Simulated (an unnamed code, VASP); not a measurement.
## Si in two plane-wave programs

Aim: how closely do two programs agree when they are given the same cell, functional and k mesh? The cell is taken from a series of VASP runs on this material, whose earlier steps may have relaxed, scaled or displaced it; both programs get it as it stands.

Program: the unnamed code. Level of theory: plane waves, with VASP 6.6.1 beside it; single point at LDA. Results are calculated unless marked as measured.

## Step 1: Set-up

It takes space group Fd-3m (No. 227, cubic). Conventional cell: a = 5.403 Å, b = 5.403 Å, c = 5.403 Å, α = 90.00°, β = 90.00°, γ = 90.00°. Nearest to Si lie 4 Si at 2.34 Å.

Structure file:

```xyz
6
Lattice="3.8207 0.0000 0.0000 -1.9103 3.3088 0.0000 0.0000 0.0000 9.3566" Properties=species:S:1:pos:R:3 pbc="T T T"
Si    0.0000    0.0000    0.0000
Si    0.0000    2.2059    0.7797
Si    0.0000    2.2059    3.1189
Si    1.9103    1.1029    3.8985
Si    1.9103    1.1029    6.2378
Si    0.0000    0.0000    7.0174
```

## Step 2: VASP: single point, LDA

With cell and atoms fixed, the geometry can't cause a difference; cores, projectors, grids and the points listed under the comparison can.

Lines of VASP's logs that name or quote its potential files are left out.

Contents of INCAR:

```
SYSTEM = Si
PREC = Accurate
ENCUT = 420
EDIFF = 1E-06
NELM = 100
ISMEAR = 0
SIGMA = 0.02
LREAL = .FALSE.
ALGO = Normal
GGA = CA
NBANDS = 18
LASPH = .TRUE.
LWAVE = .FALSE.
LCHARG = .FALSE.
KPAR = 16
```

Contents of POSCAR:

```
Si
1.0
    3.8206975601      0.0000000000      0.0000000000
   -1.9103487795      3.3088211466      0.0000000000
    0.0000000000      0.0000000000      9.3565759632
Si
6
Direct
    0.0000000000      0.0000000000      0.0000047197
    0.3333333330      0.6666666670      0.0833286133
    0.3333333330      0.6666666670      0.3333380527
    0.6666666670      0.3333333330      0.4166619473
    0.6666666670      0.3333333330      0.6666713867
    0.0000000000      0.0000000000      0.7499952803
```

Contents of KPOINTS:

```
Automatic mesh
0
Gamma
8 8 3
0 0 0
```

Contents of KPOINTS_OPT:

```
Line mode
6
Line-mode
Reciprocal
  0.00000000  -0.32500000  -0.35000000
  0.00000000  -0.49500000  -0.01000000

  0.00000000   0.32500000  -0.35000000
  0.00000000   0.49500000  -0.01000000
```

The projector-augmented-wave data sets are Si (LDA family, release 64).

Command:

```
mpirun -np 16 vasp_std
```

Numbers of over 12 decimals in the logs are rounded to 6 here.

The program printed:

```text
[banner, memory and clock lines left out]
running   16 mpi-ranks, on    1 nodes
 distrk:  each k-point on    1 cores,   16 groups
 distr:  one band on    1 cores,    1 groups

 POSCAR found type information on POSCAR Si
 POSCAR found :  1 types and       6 ions
|                                                                             |
|           W    W    AA    RRRRR   N    N  II  N    N   GGGG   !!!           |
|           W    W   A  A   R    R  NN   N  II  NN   N  G    G  !!!           |
|           W    W  A    A  R    R  N N  N  II  N N  N  G       !!!           |
|           W WW W  AAAAAA  RRRRR   N  N N  II  N  N N  G  GGG   !            |
|           WW  WW  A    A  R   R   N   NN  II  N   NN  G    G                |
|           W    W  A    A  R    R  N    N  II  N    N   GGGG   !!!           |
|                                                                             |
|     For optimal performance we recommend to set                             |
|       NCORE = 2 up to number-of-cores-per-socket                            |
|     NCORE specifies how many cores store one orbital (NPAR=cpu/NCORE).      |
|     This setting can greatly improve the performance of VASP for DFT.       |
|     The default, NCORE=1 might be grossly inefficient on modern             |
|     multi-core architectures or massively parallel machines. Do your [...]  |
|     Unfortunately you need to use the default for GW and RPA                |
|     calculations (for HF NCORE is supported but not extensively tested      |
|     yet).                                                                   |
|                                                                             |

 LDA part: xc-table for (Slater(with rela. corr.)+CA(PZ))
 , standard interpolation
 POSCAR, INCAR and KPOINTS ok, starting setup
 FFT: planning ... GRIDC
 FFT: planning ... GRID_SOFT
 FFT: planning ... GRID
 WAVECAR not read
 entering main loop
       N       E                     dE             d eps       ncg     rms          rms(c)
DAV:   1     0.377228190844E+02    0.37723E+02   -0.81389E+03   900   0.902E+02
DAV:   2    -0.334702425178E+02   -0.71193E+02   -0.69042E+02  1162   0.139E+02
DAV:   3    -0.365310708146E+02   -0.30608E+01   -0.30451E+01  1192   0.280E+01
DAV:   4    -0.365671539646E+02   -0.36083E-01   -0.36047E-01  1242   0.384E+00
DAV:   5    -0.365677479215E+02   -0.59396E-03   -0.59383E-03  1254   0.441E-01    0.884E+00
DAV:   6    -0.360056447935E+02    0.56210E+00   -0.30860E-01  1054   0.240E+00    0.533E+00
DAV:   7    -0.357537248261E+02    0.25192E+00   -0.61082E-01  1062   0.340E+00    0.372E-01
DAV:   8    -0.357527218206E+02    0.10030E-02   -0.35835E-02  1060   0.101E+00    0.103E-01
DAV:   9    -0.357526025853E+02    0.11924E-03   -0.89913E-04  1276   0.165E-01    0.938E-02
DAV:  10    -0.357526512935E+02   -0.48708E-04   -0.68151E-05  1122   0.484E-02    0.116E-01
DAV:  11    -0.357526439953E+02    0.72981E-05   -0.21251E-05  1070   0.227E-02    0.162E-03
DAV:  12    -0.357526440358E+02   -0.40419E-07   -0.35351E-07   666   0.348E-03
   1 F= -.35752644E+02 E0= -.35752644E+02  d E =-.201236E-14
 Start KPOINTS_OPT (optional k-point list driver)
k-point batch [1-12\12]
       N       E                     dE             ncg
DAV:   1     0.141987832231E+04   -0.62628E+04      432
DAV:   2     0.629139214809E+03   -0.79074E+03      560
DAV:   3     0.595926180377E+03   -0.33213E+02      496
DAV:   4     0.595505915070E+03   -0.42027E+00      554
DAV:   5     0.595500473040E+03   -0.54420E-02      522
DAV:   6     0.595500352140E+03   -0.12090E-03      542
DAV:   7     0.595500349238E+03   -0.29014E-05      504
DAV:   8     0.595500349170E+03   -0.68080E-07      374
```

OUTCAR, selected parts (step 2):

```text
ion  position               nearest neighbor table
   1  0.000  0.000  0.000-   6 2.34   2 2.34   2 2.34   2 2.34
   2  0.333  0.667  0.083-   3 2.34   1 2.34   1 2.34   1 2.34
   3  0.333  0.667  0.333-   2 2.34   4 2.34   4 2.34   4 2.34
   4  0.667  0.333  0.417-   5 2.34   3 2.34   3 2.34   3 2.34
   5  0.667  0.333  0.667-   4 2.34   6 2.34   6 2.34   6 2.34
   6  0.000  0.000  0.750-   1 2.34   5 2.34   5 2.34   5 2.34

  LATTYP: Found a hexagonal cell.
 ALAT       =     3.8206975601
 C/A-ratio  =     2.4489182449

 Subroutine GETGRP returns: Found 12 space group operations
 (whereof  6 operations were pure point group operations)

The static configuration has the point symmetry C_3v.
 The point group associated with its full space group is D_3d.

 Found     25 irreducible k-points:

   k-points           NKPTS =     25   k-points in BZ     NKDIM =     25   number of bands    NBANDS=     18

   dimension x,y,z NGX =    28 NGY =   28 NGZ =   64
   dimension x,y,z NGXF=    56 NGYF=   56 NGZF=  128

   ENCUT  =  420.0 eV  30.87 Ry    5.56 a.u.   6.38  6.38 15.64*2*pi/ulx,y,z

   NELECT =      24.0000    total number of electrons

 k-points in reciprocal lattice and weights: Automatic mesh
   0.00000000  0.00000000  0.00000000       0.005
   0.12500000  0.00000000  0.00000000       0.031
   0.25000000  0.00000000  0.00000000       0.031
   0.37500000  0.00000000  0.00000000       0.031
   0.50000000  0.00000000  0.00000000       0.016
   0.12500000  0.12500000  0.00000000       0.031
   0.25000000  0.12500000  0.00000000       0.062
   0.37500000  0.12500000  0.00000000       0.062
   0.25000000  0.25000000  0.00000000       0.031
[...]
0.25000000  0.25000000  0.33333333       0.062
   0.37500000  0.25000000  0.33333333       0.062

 average (electrostatic) potential at core
       1 -84.7167       2 -84.7167       3 -84.7167       4 -84.7167       5 -84.7167
       6 -84.7167

 E-fermi :   6.0294

 k-point     1 :       0.0000    0.0000    0.0000
  band No.  band energies     occupation
    ...
      8       4.9175      2.00000
      9       4.9175      2.00000
     10       5.9285      2.00000
     11       5.9285      2.00000
     12       5.9297      2.00000
     13       7.6387      0.00000
     14       7.6387      0.00000
     15       8.4585      0.00000
     16       8.4585      0.00000
     17       8.4614      0.00000
    ...

 k-point     2 :       0.1250    0.0000    0.0000
  band No.  band energies     occupation
    ...
      8       4.3181      2.00000
      9       4.5463      2.00000
     10       4.9689      2.00000
     11       5.4873      2.00000
     12       5.6764      2.00000
     13       8.1050      0.00000
     14       8.4311      0.00000
     15       8.4709      0.00000
     16       8.7416      0.00000
     17       9.0644      0.00000
    ...

 k-point     3 :       0.2500    0.0000    0.0000
  band No.  band energies     occupation
    ...
      8       2.8796      2.00000
      9       3.6508      2.00000
     10       4.5848      2.00000
     11       4.8029      2.00000
     12       4.9873      2.00000
     13       7.2531      0.00000
     14       8.3029      0.00000
     15       8.3139      0.00000
     16       9.0895      0.00000
     17       9.1258      0.00000
    ...

  Total        0.0072606      0.0072606     -0.0113509      0.0000000      0.0000000      0.0000000
  in kB        0.0983441      0.0983441     -0.1537478      0.0000000      0.0000000      0.0000000
  external PRESSURE =       0.0143135 kB  Pullay stress =       0.0000000 kB

  energy-cutoff  :      420.00
  volume of cell :      118.29
      direct lattice vectors                 reciprocal lattice vectors
     3.820697560  0.000000000  0.000000000     0.261732310  0.151111220  0.000000000
    -1.910348780  3.308821147  0.000000000     0.000000000  0.302222440  0.000000000
     0.000000000  0.000000000  9.356575963     0.000000000  0.000000000  0.106876704

 POSITION                                       TOTAL-FORCE (eV/Angst)
 -----------------------------------------------------------------------------------
      0.00000      0.00000      0.00004        -0.000000      0.000000      0.003027
     -0.00000      2.20588      0.77967         0.000000     -0.000000     -0.003027
     -0.00000      2.20588      3.11890        -0.000000      0.000000      0.003027
      1.91035      1.10294      3.89853         0.000000     -0.000000     -0.003027
      1.91035      1.10294      6.23776        -0.000000      0.000000      0.003027
      0.00000      0.00000      7.01739         0.000000      0.000000     -0.003027
 -----------------------------------------------------------------------------------
    total drift:                                0.000000     -0.000000     -0.000000

  FREE ENERGIE OF THE ION-ELECTRON SYSTEM (eV)
  ---------------------------------------------------
  free  energy   TOTEN  =       -35.7526440358 eV

  energy  without entropy=      -35.7526440358  energy(sigma->0) =      -35.75264404

[... 3 further parts left out ...]
```

The gap is read at the computed k points alone, so it is an upper bound if they miss the band edges.

## Step 3: unnamed code: single point, LDA

The unnamed code runs on its default PAW (the set named soft_2) files.

The same cell, functional (in two slightly different forms), mesh and smearing now go to the unnamed code, which takes its cutoff from its data sets.

Contents of input.yaml:

```yaml
crystal:
  lattice:
    - [3.8206975601, 0.0, 0.0]
    - [-1.9103487795, 3.3088211466, 0.0]
    - [0.0, 0.0, 9.3565759632]
  atoms:
    - { symbol: Si, position: [0.0, 0.0, 4.7197e-06] }
    - { symbol: Si, position: [0.333333333, 0.666666667, 0.0833286133] }
    - { symbol: Si, position: [0.333333333, 0.666666667, 0.3333380527] }
    - { symbol: Si, position: [0.666666667, 0.333333333, 0.4166619473] }
    - { symbol: Si, position: [0.666666667, 0.333333333, 0.6666713867] }
    - { symbol: Si, position: [0.0, 0.0, 0.7499952803] }
hamiltonian:
  xc: lda
  pseudopotentials: { kind: paw }
kpoints:
  mp_grid: { grid: [8, 8, 3] }
scf:
  occupations: { method: gaussian, width: 0.02 }
  n_extra_bands: 5
output:
  forces: true
  stress: true
  eigenvalues: true
  write_density: true
  write_potential: true
  elf: true
  volumetric_format: npy
```

Command:

```
dft run input.yaml --threads 8 --pin off --max-ram 18432MiB --backend cpu --events-out ev --progress --plain --runs-dir out
```

The program printed:

```text
scf.n_extra_bands = 5 over 12 filled bands (N_el = 24.0): the run solves 17 bands
Engine: dft, aarch64-unknown-linux-gnu
Pseudopotentials: kind: paw
Pseudopotential: Si, paw, valence charge 4, recommended cutoff 420 eV (normal), Si.paw
Functional definition: SPW92
  exchange = slater_x
  correlation = pw_c
Crystal: 6 atoms, lattice volume = 118.286 Å³
Basis set: ecut = 420 eV, 2287 PW (Γ)
Bands: 17, of which v1, the nominal top of the filled ones, is band 12 counted from 1 (11 counted from 0)
Symmetry: 36 space group operations
Space group: R-3m (ITA 166), of the structure as read, at distance tolerance 4.9e-5 Å
k-points: 25 of 192
Non-local potential: Si, projectors of the file, l = 0: 2, l = 1: 2, l = 2: 2
PAW form: soft (Blöchl's): semilocal exchange-correlation on the pseudo side does not see the compensation charge
PAW frozen core: Si, regenerated for the run's functional, and the local potential with it (the file was generated under x = pbe(κ = 0.804, μ = 0.219515), c = pbe(β = 0.066725))
PAW one-centre angular grid: Si, 110 points (default); XC on 64 Gauss nodes
Initial density: superposition of atomic densities (neutral atoms: chi_scale 0, normalization atom), corrected by the library's trained network
Initial wavefunctions: pseudopotential atomic-orbital guess
Functional: x = slater, c = lda
SCF iter   1: F=—  HF=-3651.885921 eV  |F-HF|=—  |Δ(HF+E_count)|=         —  Δρ=4.17e-3  dr2=1.22e-2  ethr=1.77e-3  ⟨swp⟩=7.5  Hψ=2769  notcnv=0
preconditioner: auto → Resta (q_TF=auto, 2.091 Å⁻¹)  ε∞=5.8  [insulator: Δε(μ)=0.574 eV  Ē_g=7.674 eV  σ=0.020 eV  W_gap=1.00  n_scr=24 (ndim 8)  ℏωp=16.7 eV  f_vac=0.000  D(μ)=0.00/eV (n_scr^D=0)  ε∞_Penn≈5.8]
SCF iter   2: F=—  HF=-3651.884495 eV  |F-HF|=—  |Δ(HF+E_count)|=   1.43e-3  Δρ=2.35e-3  dr2=3.98e-3  ethr=5.07e-5  ⟨swp⟩=1.8  Hψ=727  notcnv=0  defer=2
SCF iter   3: F=—  HF=-3651.883613 eV  |F-HF|=—  |Δ(HF+E_count)|=   8.82e-4  Δρ=1.24e-4  dr2=2.16e-5  ethr=1.66e-5  ⟨swp⟩=2.6  Hψ=705  notcnv=0  defer=5
SCF iter   4: F=—  HF=-3651.883616 eV  |F-HF|=—  |Δ(HF+E_count)|=   2.75e-6  Δρ=2.82e-5  dr2=8.59e-7  ethr=9.01e-8  ⟨swp⟩=2.1  Hψ=700  notcnv=0  defer=5
iter 5 did not close the SCF: its close was put off for the readings that it lacked (scf_convergence_deferred on its scf_iter line)
SCF iter   5: F=-3651.883616 eV  HF=-3651.883616 eV  |F-HF|=3.17e-8  |Δ(HF+E_count)|=   3.06e-7  Δρ=8.83e-6  dr2=6.72e-8  ethr=3.58e-9  ⟨swp⟩=1.7  Hψ=538  notcnv=0  defer=5
SCF iter   6: F=-3651.883616 eV  HF=-3651.883616 eV  |F-HF|=1.09e-11  |Δ(HF+E_count)|=   3.43e-8  Δρ=5.37e-7  dr2=2.14e-10  ethr=2.80e-10  ⟨swp⟩=9.8  Hψ=2835  notcnv=0
SCF 1 converged in 6 iterations: F = -3651.883616 eV  dr2 = 2.14e-10
  greatest PAW one-centre occupation: 0.641 electrons in one spin orbital (limit 2), on the Si atom at site 5 (counted from 0), in its partial waves of l = 0
SCF converged after 6 iterations
Free energy (F): -3651.883616 eV
Harris-Foulkes:  -3651.883616 eV  (|F-HF|=1.09e-11)
Internal energy: -3651.883616 eV  (E = F + TS)
E sigma→0 (E₀):  -3651.883616 eV
Fermi energy:    6.497158 eV
--- Per-component energies (eV) ---
  E_band       = 26.308950
  E_kinetic    = 244.380797
  E_local      = -167.859131  (includes V_loc(G=0)·N_el)
  E_nonlocal   = 162.775240
  E_hartree    = 44.093935
  E_xc         = -329.557745
  E_vxc        = -283.696670  (∫ρ·V_xc dr)
  E_paw        = -2917.094805  (= ΣΔE_a)
  E_vpaw       = -17.479094  (= ΣTr[D̂ρ^β])
  E_aug_tail   = 0.000033  (compensation charges beyond the density's cutoff)
  E_ewald      = -689.127925
  E_core_change = 0.505984  (= ΣΔE_core)
  E_smearing   = -0.000000  (= −TS)
  E_closure    = 0.000000  (closes the sum)
  Σ components = -3651.883616   (vs F -3651.883616, Δ=0.00e0)
--- Forces (eV/Å), atoms counted from 1 ---
  atom   1  Si     0.00000000    -0.00000000     0.00307551
  atom   2  Si    -0.00000000    -0.00000000    -0.00307551
  atom   3  Si     0.00000000    -0.00000000     0.00307551
  atom   4  Si     0.00000000     0.00000000    -0.00307551
  atom   5  Si     0.00000000    -0.00000000     0.00307551
  atom   6  Si    -0.00000000     0.00000000    -0.00307551
  max |Σ_I F_I| component: 7.40e-17 eV/Å
--- Stress (GPa, compression-positive) ---
       -0.033772      -0.000000      -0.000000
       -0.000000      -0.033772      -0.000000
       -0.000000      -0.000000      -0.058869
  P = ⅓ Tr σ = -0.0421 GPa (-0.421 kbar)
--- Band table (eV; the first three rows and the last of 25) ---
  k-point 0: bands = [... 8 lower, 5.2025, 6.2137, 6.2137, 6.2149, 7.9140, 7.9140, 8.7455, 8.7455, ... 1 higher]
  k-point 1: bands = [... 8 lower, 5.5424, 5.5424, 5.9716, 5.9716, 7.7114, 8.2920, 8.7183, 9.1006, ... 1 higher]
  k-point 2: bands = [... 8 lower, 4.8283, 5.2538, 5.7728, 5.9611, 8.3887, 8.7159, 8.7500, 9.0242, ... 1 higher]
  k-point 24: bands = [... 8 lower, 2.5317, 3.2621, 3.3675, 4.1492, 8.2924, 8.4395, 9.4326, 10.2521, ... 1 higher]
```

Elapsed: 0.63 s, on 8 threads of Arm Neoverse V2, shared host; peak memory 0.45 GiB.

The column dr2 measures how far the density is from self-consistency, as an energy; F and HF (Harris–Foulkes) agree once it is small.

The run ends at a pressure of -0.04 GPa, with forces up to 0.0031 eV/Å.

## Step 4: Comparison

Known differences besides the potentials themselves: the two LDA forms differ slightly; VASP's log shows a relativistic correction to its local exchange, the unnamed code's none. Total energies have different zeros and are not compared.

Compared:

| quantity | unnamed code | VASP | difference |
| --- | --- | --- | --- |
| pressure (GPa) | -0.04 | 0.00 | -0.04 |
| gap on the k mesh (eV) | 0.566 | 0.441 | +0.125 |

A gap on the mesh is an upper bound, since the band edges may lie between its points. The unnamed code's pressure holds a Pulay correction of 0.05 GPa; VASP's holds none.

## Step 5: Further runs

Further runs change the set-up of one program: the unnamed code's method, potentials or start, or VASP's data sets, cutoff or form of LDA. The table gives the unnamed code less VASP for each quantity, since a change that brings one quantity closer may part another.

| run | pressure (GPa) | gap on the k mesh (eV) |
| --- | --- | --- |
| as above | -0.044 | 0.12 |
| cores kept as stored | 0.26 | 0.12 |
| unnamed code's all-electron LAPW method | -0.10 | 0.13 |
| unnamed code's larger PAW set | -0.097 | 0.13 |
| norm-conserving potentials (cutoff 435 eV) | -0.45 | 0.14 |

Wall times of the further runs, in the table's order: the unnamed code 0.58 s, the unnamed code 3.9 s, the unnamed code 1 s and the unnamed code 0.7 s, on 8 threads of Arm Neoverse V2, shared host.

## Step 6: What came out

| Property | Result |
| --- | --- |
| difference in gap on the k mesh (single point, LDA) | 0.12 eV |

The difference in gap on the k mesh is 0.12 eV (single point, LDA), beyond the 0.08 eV picked in this series as the mark of a large difference. Single point, LDA, cores kept as stored: the difference in pressure goes from -0.044 to 0.26 GPa. Single point, LDA, the unnamed code's all-electron LAPW method: the difference in pressure goes from -0.044 to -0.10 GPa. Single point, LDA, the unnamed code's larger PAW set: the difference in pressure goes from -0.044 to -0.097 GPa. Such differences can come from data sets, numerical settings and the points named under the comparisons, not from the functional's error against experiment.

## Correction: two gaps read on unlike k points

Besides its 8×8×3 mesh, VASP's single point in step 2 was given 12 more k points in KPOINTS_OPT, and its gap of 0.441 eV was read over all of them. It found its conduction bottom at (0, -0.427, -0.146), off the mesh. The unnamed code's gap is read on the mesh alone, so a comparison of the two mixes the programs' difference with one of sampling.

Below, "first run" is VASP's single point in step 2. The rerun leaves KPOINTS_OPT out, so that both programs see the same points.

Started by `mpirun -np 16 vasp_std`, the last run ends with:

```text
DAV:  10    -0.357526512934E+02   -0.48708E-04   -0.68151E-05  1122   0.484E-02    0.116E-01
DAV:  11    -0.357526439953E+02    0.72982E-05   -0.21251E-05  1070   0.227E-02    0.162E-03
DAV:  12    -0.357526440358E+02   -0.40501E-07   -0.35351E-07   666   0.348E-03
   1 F= -.35752644E+02 E0= -.35752644E+02  d E =-.201236E-14
```

The runs side by side:

| run | k mesh | extra k points | gap (eV) |
| --- | --- | --- | --- |
| first run | 8×8×3 | 12 | 0.441 |
| the same again | 8×8×3 | 12 | 0.441 |
| rerun | 8×8×3 | 0 | 0.564 |

The first run was on 16 MPI ranks of AMD EPYC 9R14 (Zen 4), shared host. The later ones used another build of VASP 6.6.1, on AMD EPYC (Zen 4) in virtual machines on shared hosts.

On the mesh alone VASP's gap is 0.564 eV. The first run's 0.441 eV is the better estimate of the gap itself, since it saw more of the zone, but only the rerun's can be set beside the unnamed code's (differences are the unnamed code less VASP):

| gap (eV) | unnamed code | VASP, first | VASP, rerun | difference, first | difference, rerun |
| --- | --- | --- | --- | --- | --- |
| LDA single point (step 2), the unnamed code on PAW | 0.566 | 0.441 | 0.564 | +0.125 | +0.001 |

For this pair, the last column replaces the difference in the gap given above, and any verdict drawn from it. Differences of the unnamed code's other runs from the same VASP gap shift by the same amount.

[Lines on the potential files, build, host, timing and source positions are cut from VASP's logs without a mark.]

[Logs are printed without paths, hosts, clocks, repeated set-up lines and the standing remarks that a program may print on its own settings, such as how far it seeks lower states.]

[Hosts, paths, dates, database ids (printed as entryN), source tags and the programs' standing remarks are cut or masked in the printed files.]
